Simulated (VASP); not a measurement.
Wanted: the native input for a VASP 6.6.1 run.

```yaml
Task: G0W0 quasiparticle levels
Functional: HSE06
Potentials_or_basis: VASP PAW PBE potentials, release 64 (Zr_sv_GW, S_GW)
Cutoff: 500 eV
k_mesh: 6 × 6 × 2
Occupations: gaussian, width 0.01 eV
Spin: no spin polarisation
Dipole_correction: no
GW_scheme: G0W0
GW_iterations: 1
Cutoff_of_the_response_function: 100
Frequency_points: 48
Empty_bands: 30
Grid_for_exact_exchange_PRECFOCK: Fast
Further_INCAR_settings: ALGO = EVGW0; EDIFF = 1e-08; NBANDS = 42
Share_of_exact_exchange: 0.25
Screening_parameter: 0.2 1/Å
```

Crystal: ZrS2.

```
Zr S
1.0
     3.67440    0.00000    0.00000
    -1.83720    3.18212    0.00000
     0.00000    0.00000    5.85686
Zr S
1 2
Cartesian
  0.0000 0.0000 0.0000
  0.0000 2.1214 1.4421
  1.8372 1.0607 4.4147
```

These files were run (other wordings do the same):

POSCAR

```
ZrS2
1.0
    3.6743990828      0.0000000000      0.0000000000
   -1.8371995414      3.1821229494      0.0000000000
    0.0000000000      0.0000000000      5.8568562426
Zr S
1 2
Direct
    0.0000000000      0.0000000000      0.0000000000
    0.3333333333      0.6666666667      0.2462324613
    0.6666666667      0.3333333333      0.7537675387
```

INCAR.step1

```
PREC = Accurate ; ENCUT = 500
EDIFF = 1E-5 ; ISMEAR = 0
SIGMA = 0.02 ; LREAL = F
LASPH = T ; NELM = 100
ALGO = Normal ; ISIF = 2
LWAVE = T ; LCHARG = F
GGA = PE
```

INCAR.step2

```
PREC = Accurate ; ENCUT = 500
EDIFF = 1E-8 ; ISMEAR = 0
SIGMA = 0.01 ; LREAL = F
LASPH = T ; NELM = 100
ALGO = Normal ; LWAVE = T
LCHARG = F ; GGA = PE
LHFCALC = T ; HFSCREEN = 0.2
PRECFOCK = Fast ; ISTART = 1
```

INCAR.step3

```
PREC = Accurate ; ENCUT = 500
EDIFF = 1E-8 ; ISMEAR = 0
SIGMA = 0.01 ; LREAL = F
LASPH = T ; NELM = 1
ALGO = Exact ; LWAVE = T
LCHARG = F ; GGA = PE
LHFCALC = T ; HFSCREEN = 0.2
PRECFOCK = Fast ; ISTART = 1
NBANDS = 42 ; LOPTICS = T
```

INCAR.step4

```
PREC = Accurate ; ENCUT = 500
EDIFF = 1E-8 ; ISMEAR = 0
SIGMA = 0.01 ; LREAL = F
LASPH = T ; ALGO = EVGW0
LWAVE = F ; LCHARG = F
GGA = PE ; LHFCALC = T
HFSCREEN = 0.2 ; PRECFOCK = Fast
ISTART = 1 ; NELMGW = 1
NBANDS = 42 ; ENCUTGW = 100.0
NOMEGA = 48 ; NBANDSGW = 20
```

KPOINTS

```
regular mesh
0
Gamma
  6 6 2
```

Potentials or basis: VASP PAW PBE potentials, release 64 (Zr_sv_GW, S_GW).

Run with:

```bash
$ cat potpaw_PBE.64/Zr_sv_GW/POTCAR potpaw_PBE.64/S_GW/POTCAR > POTCAR
$ cp INCAR.step1 INCAR
$ mpirun -np 1 vasp_std > vasp.out
$ cp INCAR.step2 INCAR
$ mpirun -np 1 vasp_std > vasp.out
$ cp INCAR.step3 INCAR
$ mpirun -np 1 vasp_std > vasp.out
$ cp INCAR.step4 INCAR
$ mpirun -np 1 vasp_std > vasp.out
```

Results of the run:

- Quasiparticle gap: 2.27 eV
- Least direct quasiparticle gap: 3.10 eV
- Band gap of the starting levels on the mesh: 1.70 eV
- Least direct gap of the starting levels on the mesh: 2.40 eV

Caveat: the k points lie up to 0.54 Å⁻¹ apart; screening cutoff and mesh are small and nothing is extrapolated, so the quasiparticle values aren't converged.

Run time: 110 min on 1 thread of Intel(R) Xeon(R) 6975P-C (Granite Rapids), with other jobs on the host, peak memory 1.9 GiB.

Follow-up:

The output of the VASP run above holds a warning:

```
Automatic setting of frequency mesh for GW failed. Frequency mesh
properly not suitable for determining QP energies. Consider
increasing number of kpoints.
```

The frequency grid, with NOMEGA = 48 and OMEGAMAX left to VASP, is too coarse for a Kohn–Sham gap of 1.70 eV. By default VASP stretches the grid to reach the deepest valence level, and Zr_sv_GW holds deep semicore states, so few points are left for the transitions near the gap. The warning speaks of k-points, but it appears when OMEGAMAX/NOMEGA is more than about half the Kohn–Sham gap, and a denser frequency grid ends it on the same k mesh.

So the calculation was run again with these lines in the INCAR, all else as before:

```
NOMEGA = 96
OMEGAMAX = 30
```

The warning no longer appears. A third run, with NOMEGA = 192, tests whether that is enough.

|  | first run | second run | third run |
| --- | --- | --- | --- |
| quasiparticle gap (eV) | 2.27 | 2.15 | 2.13 |
| least direct quasiparticle gap (eV) | 3.10 | 2.98 | 2.96 |

The coarse grid made the gap 0.12 eV wider than the second run's. Refining further moves it by only 0.02 eV, so about 2.13 eV is the value to keep from these settings. The k mesh, the bands and the response cutoff are unchanged, so this says nothing about their convergence.

All runs used VASP 6.6.1, the later ones in a build with local bug fixes that don't change this comparison. The second took 162 min on one core of an Intel Xeon Platinum 8259CL, on a shared host.
